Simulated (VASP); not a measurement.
Input of a VASP 6.6.1 run:

INCAR

```
SYSTEM = MgO
  PREC = Accurate
  ENCUT = 600
  EDIFF = 1E-6
  ISMEAR = 0
  SIGMA = 0.05
  LREAL = .FALSE.
  LASPH = .TRUE.
  NELM = 120
  ALGO = Normal
  ISIF = 2
  LWAVE = .FALSE.
  LCHARG = .FALSE.
  GGA = CA
  NBANDS = 15
  GGA_COMPAT = .FALSE.
```

KPOINTS

```
regular mesh
0
G
  9 9 8
  0 0 0
```

POSCAR

```
MgO
1.0
    2.9820912170      0.0000000000      0.0000000000
   -1.4910456085      2.5825667503      0.0000000000
    0.0000000000      0.0000000000      2.7198752000
Mg O
1 1
Direct
    0.0000000000      0.0000000000      0.0000000000
    0.3333333333      0.6666666667      0.5000000000
```

Potentials or basis: VASP PAW LDA potentials, release 64 (Mg_sv, O).

The run is started by

```bash
$ cat potpaw_LDA.64/Mg_sv/POTCAR potpaw_LDA.64/O/POTCAR > POTCAR
$ mpirun -np 1 vasp_std > vasp.out
```

(1) Estimate the pressure.

(2) What does it give for the band gap on the k mesh?

## Answers

(1) -14.2 GPa.

(2) 2.65 eV, indirect (least direct gap 3.04 eV).

Caveat: the cell differs from its parent crystal (strain +0.015 along x and y, +0.015 along z); the cutoff is under 1.25 times the usual one of these potentials, so pressure, stress and relaxed cells hold a basis-set (Pulay) error.

Follow-up:

There is a fault in the input of the VASP run above. ENCUT = 600 eV leaves little margin over the default cutoff (ENMAX) of the Mg_sv potential. An incomplete basis shows most in the stress, where it acts as a false pressure (Pulay stress), and so also in a relaxed cell. The usual choice for stresses is about 1.3 times the largest ENMAX.

So the calculation was run again with this line in the INCAR, and nothing else changed:

```
ENCUT = 650
```

|  | first run | second run |
| --- | --- | --- |
| pressure (GPa) | -14.19 | -14.51 |
| gap on the k mesh (eV) | 2.65 | 2.65 |

With the change the pressure falls by 0.32 GPa. As far as this setting goes, the second run's values are the better ones. The other settings and the input cell are as before, and weren't tested.

Both runs used VASP 6.6.1, the later one in a build with local bug fixes that don't change this comparison. The second took 9.6 s on one core of an Intel Xeon 6975P-C, on a shared host.
